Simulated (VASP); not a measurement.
# Ga2SnSe (P1) in VASP: relaxation of cell and atoms with PBE

Aim: the relaxation of cell and atoms of Ga2SnSe with PBE.

Program: VASP 6.6.1. These are calculated values, not measurements. Logs are shortened: lines on timing, memory, paths and dates and some standing lists are left out, and cuts for length are marked.

## Step 1: Starting point

The typed cell holds 8 atoms: a = 3.837 Å, b = 3.928 Å, c = 16.929 Å, α = 89.48°, β = 91.73°, γ = 119.01°.

The cell was built by a generator and needn't be a form met in nature.

## Step 2: Relaxation of cell and atoms, PBE

INCAR reads:

```
ALGO = Fast ; EDIFF = 1E-5
EDIFFG = -0.03 ; ENCUT = 520
GGA = PE ; IBRION = 2
ISIF = 3 ; ISMEAR = 0
ISYM = 0 ; KPAR = 8
LASPH = True ; LCHARG = False
LREAL = Auto ; LWAVE = False
NELM = 80 ; NSW = 110
PREC = Normal ; SIGMA = 0.15
```

KPOINTS reads:

```
k-points
0
Gamma
  7 7 2
```

POSCAR reads:

```
Ga2SnSe
1.0
    3.8368359600      0.0076700800     -0.0598024800
   -1.9117759800      3.4311859300      0.0185356900
   -0.2481939000     -0.0544668200     16.9275892300
Ga Sn Se
4 2 2
Direct
    0.0447710300      0.0424680900      0.0786364800
    0.0016725300      0.0300353800      0.9302204500
    0.3225533000      0.6619903200      0.4606660900
    0.7002785500      0.3726657600      0.5389611400
    0.3320279500      0.6535763400      0.6509661600
    0.6051195900      0.2758322900      0.3531881500
    0.2891364100      0.6761720900      0.1423435300
    0.6567185200      0.2801156000      0.8500045300
```

Potentials or basis: VASP PAW PBE potentials, release 64 (Ga_d, Sn_d, Se).

Launch:

```
$ cat potpaw_PBE.64/Ga_d/POTCAR potpaw_PBE.64/Sn_d/POTCAR potpaw_PBE.64/Se/POTCAR > POTCAR
$ mpirun -np 8 vasp_std > vasp.out
```

OUTCAR:

```text
EDIFF = 1E-5
   EDIFFG = -0.03
   ENCUT = 520
   GGA = PE
   IBRION = 2
   ISIF = 3
   ISMEAR = 0
   ISYM = 0
   LASPH = True
   LREAL = Auto
   NELM = 80
   NSW = 110
   PREC = Normal

 ion  position               nearest neighbor table
   1  0.045  0.042  0.079-   7 2.31   7 2.44   2 2.51   7 2.78
   2  0.002  0.030  0.930-   8 2.39   1 2.51   8 2.63
   3  0.323  0.662  0.461-   4 2.51   4 2.57   4 2.77   6 2.79   6 2.92   6 2.98   5 3.22
   4  0.700  0.373  0.539-   3 2.51   3 2.57   3 2.77   5 2.80   5 2.92   5 3.12   6 3.16
   5  0.332  0.654  0.651-   4 2.80   4 2.92   4 3.12   3 3.22
   6  0.605  0.276  0.353-   3 2.79   3 2.92   3 2.98   4 3.16
   7  0.289  0.676  0.142-   1 2.31   1 2.44   1 2.78
   8  0.657  0.280  0.850-   2 2.39   2 2.63

IMPORTANT INFORMATION: All symmetrisations will be switched off!
NOSYMM: (Re-)initialisation of all symmetry stuff for point group C_1.

----------------------------------------------------------------------------------------

                                     Primitive cell

  volume of cell :     223.0449

  direct lattice vectors                    reciprocal lattice vectors
     3.836835960  0.007670080 -0.059802480     0.260408201  0.145070168  0.004284912
    -1.911775980  3.431185930  0.018535690    -0.000567503  0.291123207  0.000928408
    -0.248193900 -0.054466820 16.927589230     0.000920602  0.000193730  0.059089279

  length of vectors
     3.837309650  3.927883381 16.929496271     0.298121024  0.291125241  0.059096767

  position of ions in fractional coordinates (direct lattice)
     0.044771030  0.042468090  0.078636480
     0.001672530  0.030035380  0.930220450
     0.322553300  0.661990320  0.460666090
     0.700278550  0.372665760  0.538961140
     0.332027950  0.653576340  0.650966160
     0.605119590  0.275832290  0.353188150
     0.289136410  0.676172090  0.142343530
     0.656718520  0.280115600  0.850004530

  ion indices of the primitive-cell ions
   primitive index   ion index
                 1           1
                 2           2
                 3           3
                 4           4
                 5           5
                 6           6
                 7           7
                 8           8

----------------------------------------------------------------------------------------

 KPOINTS: k-points

Automatic generation of k-mesh.
 Grid dimensions read from file:
 generate k-points for:    7    7    2

 Generating k-lattice:

  Cartesian coordinates                     Fractional coordinates (reciprocal lattice)
     0.037201172  0.020724310  0.000612130     0.142857143 -0.000000000  0.000000000
    -0.000081072  0.041589030  0.000132630    -0.000000000  0.142857143 -0.000000000
     0.000460301  0.000096865  0.029544639     0.000000000 -0.000000000  0.500000000

  Length of vectors
     0.042588718  0.041589320  0.029548384

  Shift w.r.t. Gamma in fractional coordinates (k-lattice)
     0.000000000  0.000000000  0.000000000

 Subroutine IBZKPT returns following result:
 ===========================================

 Found     50 irreducible k-points:

 Following reciprocal coordinates:
            Coordinates               Weight
  0.000000  0.000000  0.000000      1.000000
  0.142857 -0.000000  0.000000      2.000000
  0.285714 -0.000000 -0.000000      2.000000
  0.428571 -0.000000 -0.000000      2.000000
  0.000000  0.142857 -0.000000      2.000000
  0.142857  0.142857 -0.000000      2.000000
[... 16 lines left out ...]
 -0.428571  0.428571  0.000000      2.000000
 -0.285714  0.428571  0.000000      2.000000
 [... further k-points ...]
   k-points           NKPTS =     50   k-points in BZ     NKDIM =     50   number of bands    NBANDS=     55
   number of dos      NEDOS =    301   number of ions     NIONS =      8
   total plane-waves  NPLWV =  55296
   dimension x,y,z NGX =    24 NGY =   24 NGZ =   96
   dimension x,y,z NGXF=    48 NGYF=   48 NGZF=  192
   ions per type =               4   2   2
   NGX,Y,Z   is equivalent  to a cutoff of  10.40, 10.16,  9.43 a.u.
   NGXF,Y,Z  is equivalent  to a cutoff of  20.80, 20.32, 18.85 a.u.
 SYSTEM =  unknown system
   PREC   = normal    normal or accurate (medium, high low for compatibility)
   ISTART =      0    job   : 0-new  1-cont  2-samecut
   ICHARG =      2    charge: 1-file 2-atom 10-const
   ISPIN  =      1    spin polarized calculation?
   LNONCOLLINEAR =      F non collinear calculations
   LSORBIT =      F    spin-orbit coupling
   LASPH  =      T    aspherical Exc in radial PAW
   ENCUT  =  520.0 eV  38.22 Ry    6.18 a.u.   7.13  7.30 31.48*2*pi/ulx,y,z
   NELM   =     80;   NELMIN=  2; NELMDL= -5     # of ELM steps
   EDIFF  = 0.1E-04   stopping-criterion for ELM
   LREAL  =      T    real-space projection
   EDIFFG = -.3E-01   stopping-criterion for IOM
   NSW    =    110    number of steps for IOM
   IBRION =      2    ionic relax: 0-MD 1-quasi-New 2-CG
   NFREE  =      1    steps in history (QN), initial steepest desc. (CG)
   ISIF   =      3    stress and relaxation
   ISYM   =      0    0-nonsym 1-usesym 2-fastsym
   POTIM  = 0.5000    time-step for ionic-motion
   TEBEG  =    0.0;   TEEND  =   0.0 temperature during run
   PSTRESS=    0.0 pullay stress
   NELECT =      92.0000    total number of electrons
   NUPDOWN=      -1.0000    fix difference up-down
   EMIN   =  10.00;   EMAX   =-10.00  energy-range for DOS
   EFERMI =   0.00;   METHOD = LEGACY
   ISMEAR =     0;   SIGMA  =   0.15  broadening in eV -4-tet -1-fermi 0-gaus
   EFERMI_NEDOS =   21; number of points for ismear=-14 and -15
   IALGO  =     68    algorithm
   IMIX   =      4    mixing-type and parameters
     AMIX     =   0.40;   BMIX     =  1.00
     AMIX_MAG =   1.60;   BMIX_MAG =  1.00
  volume/ion in A,a.u.               =      27.88       188.15
  Fermi-wavevector in a.u.,A,eV,Ry     =   1.218634  2.302885 20.205594  1.485069
  Thomas-Fermi vector in A             =   2.353914
   LORBIT       =      0    0 simple, 1 ext, 2 COOP (PROOUT), +10 PAW based schemes
   GGA     = PE    functional components
   LHFCALC =     F    Hartree Fock is set to
   AEXX    =    0.0000 exact exchange contribution
   IVDW    =     0    specifies the selected vdW correction
   LEPSILON=     F    determine dielectric tensor
   LRPA    =     F    only Hartree local field effects (RPA)
 conjugate gradient relaxation of ions
 non-spin polarized calculation
 RMM-DIIS sequential band-by-band and
 Gauss-broadening in eV      SIGMA  =   0.15
  energy-cutoff  :      520.00
  volume of cell :      223.04
 maximum number of plane-waves:      6036
   NGX = 15   NGY = 15   NGZ = 63

--------------------------------------- Ionic step        1  -------------------------------------------

 number of electron      92.0000082 magnetization

 Free energy of the ion-electron system (eV)
  ---------------------------------------------------
  ext. energy  EPLUGINS =         0.00000000
  ---------------------------------------------------
  free energy    TOTEN  =       -27.20761660 eV

  energy without entropy =      -27.16990826  energy(sigma->0) =      -27.18876243

------------------------ aborting loop because EDIFF is reached ----------------------------------------

  FORCE on cell =-STRESS in cart. coord.  units (eV):
  Direction    XX          YY          ZZ          XY          YZ          ZX
  --------------------------------------------------------------------------------------
  -------------------------------------------------------------------------------------
  Total        2.0854018      0.2084714     -3.4313291     -1.5035955     -1.4199500      2.7865587
  in kB       14.9798709      1.4974934    -24.6479442    -10.8006366    -10.1997933     20.0164254
  external PRESSURE =      -2.7235266 kB  Pullay stress =       0.0000000 kB
[... 107 lines left out ...]
  FREE ENERGIE OF THE ION-ELECTRON SYSTEM (eV)
  ---------------------------------------------------
  free  energy   TOTEN  =       -27.7387212376 eV

  energy  without entropy=      -27.7117431289  energy(sigma->0) =      -27.72523218

[... ionic steps 4 to 47 ...]

--------------------------------------- Ionic step       48  -------------------------------------------

 number of electron      91.9999966 magnetization

------------------------ aborting loop because EDIFF is reached ----------------------------------------

  FORCE on cell =-STRESS in cart. coord.  units (eV):
  Direction    XX          YY          ZZ          XY          YZ          ZX
  --------------------------------------------------------------------------------------
  -------------------------------------------------------------------------------------
  Total        0.0139094     -0.0278554      0.1245045      0.0122450      0.0061758     -0.0351217
  in kB        0.1010139     -0.2022938      0.9041872      0.0889269      0.0448502     -0.2550636
  external PRESSURE =       0.2676358 kB  Pullay stress =       0.0000000 kB
[... 69 lines left out ...]
  energy  without entropy=      -27.9785482672  energy(sigma->0) =      -27.99069492

--------------------------------------- Ionic step       50  -------------------------------------------

 number of electron      91.9999963 magnetization

 Free energy of the ion-electron system (eV)
  ---------------------------------------------------
  ext. energy  EPLUGINS =         0.00000000
  ---------------------------------------------------
  free energy    TOTEN  =       -28.00295830 eV

  energy without entropy =      -27.97862846  energy(sigma->0) =      -27.99079338

 E-fermi :   4.1693     XC(G=0):  -9.0985

 val. band max:        4.1222775676   @ k =   0.0000   0.0000   0.0000
 cond. band min:       4.2072772318   @ k =  -0.4286   0.1429   0.5000
 fundamental gap:      0.0849996643
 Fermi energy:         4.1692636631

 k-point     1 :       0.0000    0.0000    0.0000
  band No.  band energies     occupation
      1     -17.1766      2.00000
      2     -17.1754      2.00000
      3     -17.1752      2.00000
      4     -17.1743      2.00000
      5     -17.1507      2.00000
      6     -17.1497      2.00000
[... 1381 lines left out ...]
     54       7.2823      0.00000
     55       8.1175      0.00000

 [... further k-points ...]

------------------------ aborting loop because EDIFF is reached ----------------------------------------

  FORCE on cell =-STRESS in cart. coord.  units (eV):
  Direction    XX          YY          ZZ          XY          YZ          ZX
  --------------------------------------------------------------------------------------
  -------------------------------------------------------------------------------------
  Total        0.0961891      0.0954452      0.0450306      0.0053066      0.0096335     -0.0165140
  in kB        0.6993363      0.6939275      0.3273917      0.0385816      0.0700398     -0.1200640
  external PRESSURE =       0.5735518 kB  Pullay stress =       0.0000000 kB
[... 23 lines left out ...]
  FREE ENERGIE OF THE ION-ELECTRON SYSTEM (eV)
  ---------------------------------------------------
  free  energy   TOTEN  =       -28.0029582963 eV

  energy  without entropy=      -27.9786284633  energy(sigma->0) =      -27.99079338

 reached required accuracy - stopping structural energy minimisation
```

Wall time 30 min (8 MPI ranks of Intel Xeon Platinum 8259CL at 2.50GHz (Skylake/Cascade Lake), shared host); peak memory 0.55 GiB.

Results:

| Property | Result |
| --- | --- |
| Free energy | -28.0030 eV |
| Relaxed volume | 27.55 Å³/atom |
| Relaxed cell | a = 3.944 Å, b = 3.953 Å, c = 16.341 Å, α = 90.96°, β = 90.24°, γ = 120.08° |
| Space group after relaxing (to 0.05 Å) | P1 (No. 1) |
| Energy gained by relaxing | 99.4 meV/atom |
| Ionic steps | 50 |
| Pressure after relaxing | 0.1 GPa |
| Largest force after relaxing | 0.029 eV/Å |
| Band gap on the k mesh | none (metal or under the smearing width) |

Forces in eV/Å, atoms in the order of the input:
```
Ga  -0.001 -0.009 -0.028
Ga  -0.015  0.015  0.020
Ga  -0.003 -0.004 -0.005
Ga   0.000  0.007 -0.005
Sn  -0.001 -0.005 -0.002
Sn   0.006  0.011 -0.003
Se   0.001 -0.011  0.023
Se   0.013 -0.001  0.001
```

The path:
| step | energy change (eV) | largest force (eV/Å) | pressure (GPa) | volume (Å³) |
| --- | --- | --- | --- | --- |
| 1 | 0.0000 | 1.6327 | -0.27 | 223.04 |
| 3 | -0.5311 | 1.1158 | -0.48 | 220.05 |
| 5 | -0.7018 | 0.5359 | 0.69 | 215.61 |
| 7 | -0.7693 | 0.2192 | -0.28 | 219.75 |
| 9 | -0.7821 | 0.0874 | 0.13 | 217.63 |
| 11 | -0.7823 | 0.1020 | 0.21 | 217.34 |
| 13 | -0.7876 | 0.0840 | -0.08 | 218.60 |
| 15 | -0.7896 | 0.0568 | 0.13 | 218.23 |
| 17 | -0.7916 | 0.0771 | -0.18 | 219.53 |
| 19 | -0.7916 | 0.0709 | -0.22 | 219.48 |
| 21 | -0.7916 | 0.0682 | -0.11 | 219.45 |
| 23 | -0.7925 | 0.0624 | 0.02 | 219.57 |
| 25 | -0.7926 | 0.0625 | 0.03 | 219.61 |
| 27 | -0.7933 | 0.0323 | -0.02 | 219.86 |
| 29 | -0.7935 | 0.0754 | -0.07 | 220.18 |
| 31 | -0.7935 | 0.0617 | -0.11 | 220.12 |
| 33 | -0.7935 | 0.0584 | 0.00 | 220.11 |
| 35 | -0.7941 | 0.0322 | -0.13 | 220.33 |
| 37 | -0.7944 | 0.0474 | -0.03 | 220.49 |
| 39 | -0.7943 | 0.1405 | -0.07 | 221.12 |
| 41 | -0.7946 | 0.0723 | -0.03 | 220.75 |
| 43 | -0.7946 | 0.0727 | -0.15 | 220.77 |
| 45 | -0.7948 | 0.0874 | -0.03 | 220.72 |
| 47 | -0.7949 | 0.0934 | -0.05 | 220.67 |
| 49 | -0.7952 | 0.0415 | 0.09 | 220.53 |
| 50 | -0.7953 | 0.0293 | 0.06 | 220.37 |

Final structure:
```yaml
crystal:
  lattice:
    - [3.94389, -0.00407, -0.01089]
    - [-1.97763, 3.42204, -0.03071]
    - [-0.02240, -0.18352, 16.34003]
  atoms:
    - { symbol: Ga, position: [0.00094, 0.01651, 0.07591] }
    - { symbol: Ga, position: [0.99567, 0.99797, 0.92476] }
    - { symbol: Ga, position: [0.31990, 0.65293, 0.46193] }
    - { symbol: Ga, position: [0.66071, 0.32968, 0.54014] }
    - { symbol: Sn, position: [0.33742, 0.67576, 0.64346] }
    - { symbol: Sn, position: [0.64158, 0.30559, 0.35846] }
    - { symbol: Se, position: [0.33889, 0.68977, 0.14374] }
    - { symbol: Se, position: [0.65717, 0.32463, 0.85659] }
```

Levels at points of the mesh, in eV from the Fermi level:
```tsv
k point	band 43	band 44	band 45	band 46	band 47	band 48	band 49	band 50
(0.00, 0.00, 0.00)	-1.54	-0.05	0.89	1.13	1.17	1.94	2.20	2.78
(0.00, 0.00, 0.50)	-0.80	-0.44	0.90	1.13	1.17	1.96	2.20	2.80
```

The «fundamental gap» in VASP's log is the distance between the sampled levels on either side of the Fermi energy, which even a metal has on a finite mesh.

Follow-up:

There is a warning in the output of the VASP run above:

```
You have a (more or less) 'small supercell' and for smaller cells
it is recommended to use the reciprocal-space projection scheme!
The real-space optimization is not efficient for small cells and it
is also less accurate ...
Therefore, set LREAL=.FALSE. in the INCAR file.
```

LREAL = Auto evaluates the projectors on a real-space grid. That approximation is meant to save time in large cells, and LREAL = .FALSE. avoids its error.

The run was repeated with this line in the INCAR, and nothing else changed:

```
LREAL = .FALSE.
```

The warning no longer appears.

|  | first run | second run |
| --- | --- | --- |
| energy per atom, σ → 0 (eV) | -3.4988 | -3.4983 |
| relaxed volume per atom (Å³) | 27.55 | 27.39 |
| relaxed length of the first cell vector (Å) | 3.944 | 3.944 |
| relaxed length of the second cell vector (Å) | 3.953 | 3.967 |
| relaxed length of the third cell vector (Å) | 16.341 | 16.237 |

The relaxed cell differs a little between the runs, which may also reflect where each relaxation stopped.

Both runs used VASP 6.6.1, the later one in a build with local bug fixes that don't change this comparison. The second took 52 min on one core of an Intel Xeon 6975P-C, on a shared host.
